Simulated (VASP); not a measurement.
Crystal: MgO.

```
Mg O
1.0
     3.58464    0.00000    0.00000
    -1.79232    3.10439    0.00000
     0.00000    0.00000    3.95213
Mg O
2 2
Direct
  0.66667 0.33333 0.75000
  0.33333 0.66667 0.25000
  0.66667 0.33333 0.25000
  0.33333 0.66667 0.75000
```

This cell differs from its parent crystal: ratio of the length along z to the lengths across it x 0.92, volume and fractional coordinates fixed.

Base run:

```yaml
Program: VASP 6.6.1
Functional: LDA
Potentials_or_basis: VASP PAW LDA potentials, release 64 (Mg, O)
Cutoff: 520 eV
k_mesh: 12 × 12 × 6
Occupations: gaussian, width 0.05 eV
Spin: no spin polarisation
```

Its results: band gap on the k mesh 3.43 eV, direct; pressure -3.1 GPa.

Task: The run is repeated on the same cell with these changes: potentials or basis from VASP PAW LDA potentials, release 64 (Mg, O) to VASP PAW LDA potentials, release 64 (Mg_sv, O); cutoff from 520 eV to 600 eV; further incar settings from ALGO = Normal; EDIFF = 1e-06; NBANDS = 16 to ALGO = Normal; EDIFF = 1e-06; NBANDS = 24; valence electrons from 16 to 32. What comes out?

Result: Band gap on the k mesh 3.44 eV, direct; pressure -1.1 GPa.

Caveats: the cutoff is under 1.25 times the usual one of these potentials, so pressure, stress and relaxed cells hold a basis-set (Pulay) error (some runs).

A k mesh can miss the band edges.

Checking the settings:

A setting needs another look in one of the VASP runs behind these results (MgO, LDA, 12×12×6 mesh, Mg_sv). ENCUT = 600 eV leaves little margin over the default cutoff (ENMAX) of the Mg_sv potential. An incomplete basis shows most in the stress, where it acts as a false pressure (Pulay stress), and so also in a relaxed cell. The usual choice for stresses is about 1.3 times the largest ENMAX.

So the calculation was run again with this line in the INCAR, and nothing else changed:

```
ENCUT = 650
```

|  | first run | second run |
| --- | --- | --- |
| pressure (GPa) | -1.07 | -1.40 |
| gap on the k mesh (eV) | 3.44 | 3.44 |

With the change the pressure falls by 0.33 GPa. As far as this setting goes, the second run's values are the better ones. The other settings and the input cell are as before, and weren't tested.

Both runs used VASP 6.6.1, the later one in a build with local bug fixes that don't change this comparison. The second took 84 s on one core of an Intel Xeon Platinum 8375C, on a shared host.

Launch command of the runs:

```sh
mpirun -np 1 vasp_std > vasp.out
```
